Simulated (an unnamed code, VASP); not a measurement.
# TiO2: VASP beside the unnamed code, part 3 of 3

Aim: how closely do two programs agree when they are given the same cell, functional and k mesh? The cell is taken from a series of runs on this material, whose earlier steps may have relaxed, scaled, displaced or heated it; both programs get it as it stands.

VASP 6.6.1 and the unnamed code.

So far: Set-up; the unnamed code: zone-centre phonons, PBE, pair 1; VASP: zone-centre phonons, PBE, pair 1; Comparison.

## (5) VASP: zone-centre phonons, PBE, pair 2

Level of this step: PBE, no spin polarisation; plane waves and PAW (Ti_sv, O) (VASP).

Second derivatives magnify differences that forces hide, and they need a tight electronic threshold.

The input, INCAR:

```
SYSTEM = TiO2
PREC = Accurate
ENCUT = 600
EDIFF = 1E-08
NELM = 120
ISMEAR = 0
SIGMA = 0.01
LREAL = .FALSE.
ALGO = Normal
GGA = PE
NBANDS = 18
LASPH = .TRUE.
LORBIT = 11
LWAVE = .FALSE.
LCHARG = .FALSE.
ISIF = 2
LDIPOL = .TRUE.
IDIPOL = 3
DIPOL = 0.5 0.5 0.348
LVHAR = .TRUE.
IBRION = 8
GGA_COMPAT = .FALSE.
EFERMI = MIDGAP
NELMDL = -8
KPAR = 2
```

The input, POSCAR:

```
TiO2
1.0
    2.9680998725      0.0000000000      0.0000000000
   -1.4840499362      2.5704498906      0.0000000000
    0.0000000000      0.0000000000     28.7000000000
Ti O
1 2
Direct
    0.3333333333      0.6666666667      0.3484320557
    0.6666666666      0.3333333334      0.3873469804
    0.6666666666      0.3333333334      0.3095171311
```

The input, KPOINTS:

```
Automatic mesh
0
Gamma
12 12 1
0 0 0
```

PAW data sets: Ti_sv and O (PBE family, release 64).

The run is started by

```sh
> mpirun -np 2 vasp_std
```

Numbers of over 12 decimals in the logs are rounded to 6 here.

The program printed:

```text
[... set-up lines as in an earlier step ...]
 entering main loop
       N       E                     dE             d eps       ncg     rms          rms(c)
DAV:   1     0.234264227522E+03    0.23426E+03   -0.12364E+04   836   0.118E+03
DAV:   2     0.618894450680E+01   -0.22808E+03   -0.21914E+03   902   0.300E+02
DAV:   3    -0.321960402795E+02   -0.38385E+02   -0.37677E+02  1056   0.123E+02
DAV:   4    -0.336729096597E+02   -0.14769E+01   -0.14742E+01   974   0.244E+01
[...]
DAV:  31    -0.250604489884E+02   -0.47605E-07   -0.11206E-09   506   0.373E-04    0.732E-05
DAV:  32    -0.250604490027E+02   -0.14243E-07    0.62767E-12   450   0.110E-04    0.411E-05
DAV:  33    -0.250604490099E+02   -0.72387E-08    0.97420E-12   442   0.980E-05
   1 F= -.25060449E+02 E0= -.25060449E+02  d E =0.000000E+00
 Linear response reoptimize wavefunctions to high precision
DAV:   1    -0.250604490138E+02   -0.38503E-08    0.17963E-10   502   0.541E-05
DAV:   2    -0.250604490138E+02   -0.23647E-10    0.20719E-10   432   0.187E-05
 Linear response DOF=           4
 Linear response progress:
[...]
RMM:  14    -0.358344322343E+00   -0.22229E-07   -0.10709E-07  6888   0.343E-04    0.131E-05
RMM:  15    -0.358344289078E+00    0.33265E-07   -0.23238E-07  6731   0.196E-04    0.801E-06
RMM:  16    -0.358344281653E+00    0.74247E-08   -0.45498E-08  6814   0.119E-04    0.244E-06
 first order change of Fermi-energy  -0.93818E-04
 force on displaced ion       2 direction 1 :   1.292   0.010   0.005
 Linear response progress:
  Degree of freedom:   4/  4
       N       E                     dE             d eps       ncg     rms          rms(c)
RMM:   1    -0.443025950381E+00   -0.44303E+00   -0.36868E-02  1503   0.481E+00
RMM:   2    -0.394990223502E+00    0.48036E-01   -0.22149E-02  1311   0.108E+00    0.417E-01
RMM:   3    -0.397590772774E+00   -0.26005E-02   -0.15094E-02  1267   0.715E-01    0.482E-01
RMM:   4    -0.393855336487E+00    0.37354E-02   -0.51383E-03  1292   0.446E-01    0.110E-01
[...]
RMM:  23    -0.394963076018E+00   -0.12715E-07    0.21549E-07  1544   0.196E-05    0.754E-07
RMM:  24    -0.394963110933E+00   -0.34915E-07    0.11870E-07  1401   0.158E-05    0.563E-07
RMM:  25    -0.394963116446E+00   -0.55136E-08    0.65931E-08  1498   0.812E-06    0.908E-07
 first order change of Fermi-energy  -0.21422E+01
 force on displaced ion       2 direction 3 :  -0.000  -0.000 -11.577
 Linear response finished
```

From OUTCAR (step 5):

```text
  Total       -2.9963976     -2.9963976      0.0491419     -0.0000000     -0.0000000     -0.0000000
  in kB      -21.9250443    -21.9250443      0.3595778     -0.0000000     -0.0000000     -0.0000000
  external PRESSURE =     -14.4968370 kB  Pullay stress =       0.0000000 kB

 POSITION                                       TOTAL-FORCE (eV/Angst)
 -----------------------------------------------------------------------------------
     -0.00000      1.71363     10.00000        -0.000000      0.000000     -0.000000
      1.48405      0.85682     11.11686         0.000000     -0.000000      0.057995
      1.48405      0.85682      8.88314         0.000000     -0.000000     -0.057995
 -----------------------------------------------------------------------------------
    total drift:                                0.000001     -0.000001     -0.000020

[... 2 further parts left out ...]
```

## (6) the unnamed code: zone-centre phonons, PBE, pair 2

The same cell, functional and mesh now go to the unnamed code, which takes its cutoff from its data sets.

The cell is taken from a series of runs on this material, whose earlier steps may have relaxed, scaled, displaced or heated it; both programs get it as it stands.

The input, input.yaml:

```yaml
crystal:
  lattice:
    - [2.9680998725, 0.0, 0.0]
    - [-1.4840499362, 2.5704498906, 0.0]
    - [0.0, 0.0, 28.7]
  atoms:
    - { symbol: Ti, position: [0.3333333333, 0.6666666667, 0.3484320557] }
    - { symbol: O, position: [0.6666666667, 0.3333333333, 0.3873469804] }
    - { symbol: O, position: [0.6666666667, 0.3333333333, 0.3095171311] }
  periodic: [true, true, false]
kpoints:
  mp_grid: { grid: [12, 12, 1] }
hamiltonian:
  xc: pbe
  pseudopotentials: { kind: paw, paw: { folder: soft_1 } }
scf:
  occupations: { method: fixed }
output:
  eigenvalues: true
phonons:
  method: dfpt
```

The run is started by

```sh
> dft run input.yaml --threads 4 --pin off --max-ram 16384MiB --backend cpu --events-out ev --progress --plain --runs-dir out
```

The program printed:

```text
[...]
Crystal: 3 atoms, lattice volume = 218.962 Å³
Basis set: ecut = 420 eV, 4187 PW (Γ), exchange–correlation on 40×40×384 points (8 copies of the dense FFT grid, shifted against one another)
Bands: 16, of which v1, the nominal top of the filled ones, is band 12 counted from 1 (11 counted from 0)
Symmetry: 12 space group operations
[...]
k-point 2: bands = [... 8 lower, -11.0916, -10.4891, -10.3771, -8.3273, -6.1323, -4.6889, -4.5559, -4.2627]
  k-point 42: bands = [... 8 lower, -11.4070, -10.7194, -10.3563, -8.4916, -7.2899, -5.3274, -4.2470, -4.2267]
[...]
ASR residual: 1.374e-4 → 0.000e0 eV/Å²; symmetrization residual: 8.416e-6 eV/Å²
[...]
ASR residual per site (eV/Å²): 8.72e-5 1.23e-4 1.37e-4
  Γ frequencies (cm⁻¹): -352.20 -352.20 0.00 0.00 0.00 355.37 355.37 549.87 709.82
[...]
[key lines of the parts left out:]
SCF converged after 15 iterations
Free energy (F): -3636.873893 eV
Fermi energy:    -8.299837 eV
```

Elapsed: 55 s, on 4 threads of Arm Neoverse N1, shared host; peak memory 0.88 GiB.

## (7) Comparison

Both answers:

| quantity | unnamed code | VASP | difference |
| --- | --- | --- | --- |
| frequency 3 of the sorted lists (cm⁻¹) | 0.0 | -349.7 | +349.7 |

That frequency is where the two lists differ most. Here are all the zone-centre modes by rising frequency (cm⁻¹; imaginary ones negative). Three are rigid translations and should lie at zero:

| program | modes |
| --- | --- |
| unnamed code | -352.2, -352.2, 0.0, 0.0, 0.0, 355.4, 355.4, 549.9, 709.8 |
| VASP | -398.1, -349.7, -349.7, -0.2, -0.2, 361.8, 361.8, 605.4, 710.7 |

Not compared: the zone-centre modes one by one (VASP has an acoustic mode far from zero). Where the cell holds vacuum, a pressure given here is an average over it and none of the material.

## (8) VASP: zone-centre phonons, PBE, pair 3

Second derivatives magnify differences that forces hide, and they need a tight electronic threshold.

INCAR is that of step 5.

The input, POSCAR:

```
TiO2
1.0
    2.9969163761      0.0000000000      0.0000000000
   -1.4984581880      2.5954057148      0.0000000000
    0.0000000000      0.0000000000     28.7000000000
Ti O
1 2
Direct
    0.3333333333      0.6666666667      0.3484320557
    0.6666666666      0.3333333334      0.3872606638
    0.6666666666      0.3333333334      0.3096034475
```

KPOINTS is that of step 5.

The run is started by

```sh
> mpirun -np 2 vasp_std
```

The program printed:

```text
[... set-up lines as in an earlier step ...]
 entering main loop
       N       E                     dE             d eps       ncg     rms          rms(c)
DAV:   1     0.232333333952E+03    0.23233E+03   -0.12246E+04   836   0.117E+03
DAV:   2     0.693567873432E+01   -0.22540E+03   -0.21890E+03   916   0.296E+02
DAV:   3    -0.322940016910E+02   -0.39230E+02   -0.38872E+02  1054   0.124E+02
DAV:   4    -0.337734662604E+02   -0.14795E+01   -0.14770E+01   976   0.241E+01
[...]
DAV:  31    -0.249946218059E+02   -0.49492E-07   -0.92092E-10   452   0.292E-04    0.379E-05
DAV:  32    -0.249946218265E+02   -0.20571E-07   -0.36388E-10   488   0.136E-04    0.284E-05
DAV:  33    -0.249946218342E+02   -0.76602E-08    0.17715E-10   442   0.684E-05
   1 F= -.24994622E+02 E0= -.24994622E+02  d E =0.000000E+00
 Linear response reoptimize wavefunctions to high precision
DAV:   1    -0.249946218367E+02   -0.25038E-08    0.17406E-10   480   0.634E-05
DAV:   2    -0.249946218367E+02   -0.41837E-10    0.21776E-10   428   0.191E-05
 Linear response DOF=           4
 Linear response progress:
[...]
RMM:  14    -0.358528836464E+00   -0.27982E-07    0.44250E-08  6878   0.348E-04    0.145E-05
RMM:  15    -0.358528804009E+00    0.32456E-07   -0.29605E-08  6740   0.195E-04    0.929E-06
RMM:  16    -0.358528802614E+00    0.13944E-08   -0.78119E-09  6810   0.117E-04    0.183E-06
 first order change of Fermi-energy  -0.96242E-04
 force on displaced ion       2 direction 1 :   1.811   0.010   0.005
 Linear response progress:
  Degree of freedom:   4/  4
       N       E                     dE             d eps       ncg     rms          rms(c)
RMM:   1    -0.439851606095E+00   -0.43985E+00   -0.24857E-02  1496   0.474E+00
RMM:   2    -0.394162476813E+00    0.45689E-01   -0.21774E-02  1312   0.106E+00    0.410E-01
RMM:   3    -0.396841974831E+00   -0.26795E-02   -0.14963E-02  1265   0.708E-01    0.484E-01
RMM:   4    -0.393063548590E+00    0.37784E-02   -0.50836E-03  1288   0.442E-01    0.106E-01
[...]
RMM:  24    -0.394155233155E+00   -0.21652E-07    0.42789E-08  1534   0.107E-05    0.340E-07
RMM:  25    -0.394155247707E+00   -0.14552E-07    0.15548E-08  1440   0.687E-06    0.186E-07
RMM:  26    -0.394155255517E+00   -0.78092E-08    0.26535E-09  1380   0.443E-06    0.167E-07
 first order change of Fermi-energy  -0.21808E+01
 force on displaced ion       2 direction 3 :  -0.000   0.000 -11.244
 Linear response finished
```

From OUTCAR (step 8):

```text
  Total       -3.9509428     -3.9509428      0.0409229     -0.0000000     -0.0000000      0.0000000
  in kB      -28.3562989    -28.3562989      0.2937074     -0.0000000     -0.0000000      0.0000000
  external PRESSURE =     -18.8062968 kB  Pullay stress =       0.0000000 kB

 POSITION                                       TOTAL-FORCE (eV/Angst)
 -----------------------------------------------------------------------------------
     -0.00000      1.73027     10.00000         0.000000     -0.000000     -0.000000
      1.49846      0.86514     11.11438         0.000000      0.000000      0.054415
      1.49846      0.86514      8.88562        -0.000000      0.000000     -0.054415
 -----------------------------------------------------------------------------------
    total drift:                                0.000001     -0.000001     -0.000091

[... 1 part as in an earlier step ...]

[... 1 further part left out ...]
```

## (9) the unnamed code: zone-centre phonons, PBE, pair 3

The same cell, functional and mesh now go to the unnamed code, which takes its cutoff from its data sets.

The cell is taken from a series of runs on this material, whose earlier steps may have relaxed, scaled, displaced or heated it; both programs get it as it stands.

input.yaml, the sections that differ from step 6:

```yaml
crystal:
  lattice:
    - [2.9969163761, 0.0, 0.0]
    - [-1.498458188, 2.5954057148, 0.0]
    - [0.0, 0.0, 28.7]
  atoms:
    - { symbol: Ti, position: [0.3333333333, 0.6666666667, 0.3484320557] }
    - { symbol: O, position: [0.6666666667, 0.3333333333, 0.3872606639] }
    - { symbol: O, position: [0.6666666667, 0.3333333333, 0.3096034476] }
  periodic: [true, true, false]
# kpoints, hamiltonian, scf, output, phonons: as in step 6
```

The run is started by

```sh
> dft run input.yaml --threads 4 --pin off --max-ram 16384MiB --backend cpu --events-out ev --progress --plain --runs-dir out
```

The program printed:

```text
[...]
Crystal: 3 atoms, lattice volume = 223.235 Å³
Basis set: ecut = 420 eV, 4223 PW (Γ), exchange–correlation on 48×48×384 points (8 copies of the dense FFT grid, shifted against one another)
Bands: 16, of which v1, the nominal top of the filled ones, is band 12 counted from 1 (11 counted from 0)
Symmetry: 12 space group operations
[...]
k-point 2: bands = [... 8 lower, -11.0729, -10.4313, -10.3366, -8.2445, -6.1340, -4.7740, -4.6088, -4.3291]
  k-point 42: bands = [... 8 lower, -11.3577, -10.6985, -10.2981, -8.4074, -7.2786, -5.4245, -4.3709, -4.3264]
[...]
ASR residual: 2.479e-4 → 0.000e0 eV/Å²; symmetrization residual: 5.197e-6 eV/Å²
[...]
ASR residual per site (eV/Å²): 4.00e-5 2.48e-4 1.39e-4
  Γ frequencies (cm⁻¹): -367.22 -367.22 0.00 0.00 0.00 337.42 337.42 532.50 706.87
[...]
[key lines of the parts left out:]
SCF converged after 16 iterations
Free energy (F): -3636.804095 eV
Fermi energy:    -8.219748 eV
```

Run time: 60 s. Hardware: 4 threads of Arm Neoverse N1, shared host; peak memory 0.94 GiB.

## (10) Comparison

Compared:

| quantity | unnamed code | VASP | difference |
| --- | --- | --- | --- |
| frequency 3 of the sorted lists (cm⁻¹) | 0.0 | -364.1 | +364.1 |

That frequency is where the two lists differ most. Here are all the zone-centre modes by rising frequency (cm⁻¹; imaginary ones negative). Three are rigid translations and should lie at zero:

| program | modes |
| --- | --- |
| unnamed code | -367.2, -367.2, 0.0, 0.0, 0.0, 337.4, 337.4, 532.5, 706.9 |
| VASP | -400.2, -364.1, -364.1, -0.3, -0.3, 344.5, 344.5, 591.2, 707.5 |

Not compared: the zone-centre modes one by one (VASP has an acoustic mode far from zero). Where the cell holds vacuum, a pressure given here is an average over it and none of the material.

## (11) Results

| Property | Result |
| --- | --- |
| difference in frequency 3 of the sorted lists (zone-centre phonons, PBE, pair 1) | 325 cm⁻¹ |
| difference in frequency 3 of the sorted lists (zone-centre phonons, PBE, pair 2) | 350 cm⁻¹ |
| difference in frequency 3 of the sorted lists (zone-centre phonons, PBE, pair 3) | 364 cm⁻¹ |

What this shows: The difference in frequency 3 of the sorted lists is 325 cm⁻¹ (zone-centre phonons, PBE, pair 1). What causes the difference of the zone-centre phonons, PBE, pair 1 pair stays open here. What causes the difference of the zone-centre phonons, PBE, pair 2 pair stays open here. What causes the difference of the zone-centre phonons, PBE, pair 3 pair stays open here. Such differences can come from data sets, numerical settings and the points named under the comparisons, not from the functional's error against experiment.

## Going back: the dipole correction in a response run

Step 3, named below, is in an earlier part.

The input of VASP's phonon run in step 5 combines linear response (IBRION = 8) with the dipole correction (LDIPOL). VASP doesn't warn of that, but in this version the combination can spoil the modes that move atoms along the normal. The modes show it: a free slab can be moved in any direction at no cost, so three of them must be zero, yet only two lie within 10 cm⁻¹ of zero.

The rerun leaves the dipole correction out. Changes to INCAR:

```diff
-LDIPOL = .TRUE.
-IDIPOL = 3
-DIPOL = 0.5 0.5 0.348
-LVHAR = .TRUE.
-KPAR = 2
+KPAR = 4
```

KPAR shares the k points among the ranks. Before and after:

| run | LDIPOL |
| --- | --- |
| first run | on |
| rerun | off |
| finite displacements | on |

The modes in cm⁻¹, with imaginary ones negative and each column sorted, so that a row need not be the same vibration throughout:

| no. | first run | rerun | finite displacements | unnamed code, unchanged |
| --- | --- | --- | --- | --- |
| 1 | -398.1 | -349.7 | -349.9 | -352.2 |
| 2 | -349.7 | -349.7 | -349.9 | -352.2 |
| 3 | -349.7 | -0.1 | -0.1 | 0.0 |
| 4 | -0.2 | -0.1 | 0.0 | 0.0 |
| 5 | -0.2 | -0.1 | 0.0 | 0.0 |
| 6 | 361.8 | 361.7 | 361.8 | 355.4 |
| 7 | 361.8 | 361.7 | 361.8 | 355.4 |
| 8 | 605.4 | 548.1 | 550.8 | 549.9 |
| 9 | 710.7 | 710.0 | 709.9 | 709.8 |

Finite displacements (IBRION = 6) are an independent check, and do work with the dipole correction. Row by row, the rerun and that check differ by at most 2.7 cm⁻¹. The first run was on 2 MPI ranks of Intel Xeon 6975P-C (Granite Rapids), shared host. The new runs used another build of VASP 6.6.1, on 4 MPI ranks of AMD EPYC (Zen 3) in a virtual machine, shared host.

Other runs of this study shared this setting, and were rerun too (modes are numbered from the lowest):

| run | quantity | first | rerun |
| --- | --- | --- | --- |
| PBE phonon run, first cell vector 2.882 Å (step 3) | mode 1 (cm⁻¹) | -403.5 | -346.0 |
|  | mode 3 (cm⁻¹) | -325.3 | -0.4 |
| PBE phonon run, first cell vector 2.997 Å (step 8) | mode 3 (cm⁻¹) | -364.1 | -0.2 |
|  | mode 8 (cm⁻¹) | 591.2 | 529.1 |

Row by row, the first run and the rerun differ most at no. 1 (-398.1 against -349.7 cm⁻¹), no. 3 (-349.7 against -0.1 cm⁻¹) and no. 8 (605.4 against 548.1 cm⁻¹). Row by row, the rerun and the unnamed code differ by at most 6.4 cm⁻¹. These values supersede the first ones. Other numbers and conclusions above still rest on the first settings, and may be off too.

[Lines on the potential files, build, host, timing and source positions are cut from VASP's logs without a mark.]

[Logs are printed without paths, hosts, clocks, repeated set-up lines and the standing remarks that a program may print on its own settings, such as how far it seeks lower states.]

[Hosts, paths, dates, database ids (printed as entryN), source tags and the programs' standing remarks are cut or masked in the printed files.]

[VASP runs that did not converge can be left out without a line of their own.]
